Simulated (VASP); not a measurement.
As5S:

```
As S
1.0
     0.00000    4.21098    4.21098
     4.21098    0.00000    4.21098
     4.21098    4.21098    0.00000
As S
5 1
Direct
  0.25000 0.25000 0.25000
  0.12616 0.62461 0.62461
  0.62461 0.62461 0.62461
  0.62461 0.62461 0.12616
  0.62461 0.12616 0.62461
  0.00000 0.00000 0.00000
```

```yaml
Program: VASP 6.6.1
Task: relaxation of cell and atoms
Functional: PBE
Potentials_or_basis: VASP PAW PBE potentials, release 64 (As, S)
Cutoff: 600 eV
k_mesh: 4 × 4 × 4
Occupations: gaussian, width 0.1 eV
Spin: no spin polarisation
```

At the start: pressure -10.2 GPa; volume 24.89 Å³/atom.

Q: How do energy, volume and symmetry change on relaxing?

A: Over 11 steps the energy falls by 207.0 meV/atom and the volume is 20.13 Å³/atom (-19.1 %); space group F-43m (No. 216, to 0.05 Å).

Step by step:
| step | energy change (eV) | largest force (eV/Å) | pressure (GPa) | volume (Å³) |
| --- | --- | --- | --- | --- |
| 1 | 0.0000 | 0.0573 | -10.25 | 149.34 |
| 2 | -1.1934 | 0.1383 | 0.89 | 117.50 |
| 3 | -1.1971 | 0.1413 | 0.05 | 118.82 |
| 4 | -1.1966 | 0.1419 | -0.29 | 119.39 |
| 5 | -1.2009 | 0.1725 | -0.27 | 119.34 |
| 6 | -1.2167 | 0.1949 | -0.12 | 119.22 |
| 7 | -1.2378 | 0.0491 | 0.61 | 118.96 |
| 8 | -1.2381 | 0.0250 | 0.92 | 118.89 |
| 9 | -1.2384 | 0.0108 | 0.77 | 118.92 |
| 10 | -1.2411 | 0.0068 | 0.51 | 119.60 |
| 11 | -1.2423 | 0.0368 | 0.10 | 120.75 |

Final structure:
```xyz
6
Lattice="0.0000 3.9230 3.9230 3.9230 0.0000 3.9230 3.9230 3.9230 0.0000" Properties=species:S:1:pos:R:3 pbc="T T T"
As    1.9615    1.9615    1.9615
As    4.9548    2.8912    2.8912
As    4.9548    4.9548    4.9548
As    2.8912    2.8912    4.9548
As    2.8912    4.9548    2.8912
S     0.0000    0.0000    0.0000
```

Caveat: the volume moved by over 15 % at a fixed basis, so the end points are rough.

Cost: the PBE cell relaxation behind this (6 atoms in its input) took 2.1 min on one MPI rank of Intel Xeon Platinum 8559C (Emerald Rapids). The command was `mpirun -np 1 vasp_std > vasp.out`. The host was shared with other jobs, which can slow a run.

A second look at the settings:

The output of the VASP run above holds a warning:

```
Your highest band is occupied at some k-points! Unless you are
performing a calculation for an insulator or semiconductor, without
unoccupied bands, you have included TOO FEW BANDS!! Please increase
the parameter NBANDS in file INCAR to ensure that the highest band
is unoccupied at all k-points. It is always recommended to include
a few unoccupied bands to accelerate the convergence of
molecular-dynamics runs (even for insulators or semiconductors),
since the presence of unoccupied bands improves wavefunction
prediction and helps to suppress 'band-crossings'.
```

With 19 bands the highest one wasn't always empty. A run without an empty band can't tell whether further states should be occupied, and if they should, its results are off.

The run was repeated with this line in the INCAR, and nothing else changed:

```
NBANDS = 27
```

The warning no longer appears.

|  | first run | second run |
| --- | --- | --- |
| relaxed volume per atom (Å³) | 20.13 | 20.10 |

Here the values hardly move, which could only be known by checking.

Both runs used VASP 6.6.1, the later one in a build with local bug fixes. The second took 188 s on one core of an Intel Xeon 6975P-C, on a shared host.
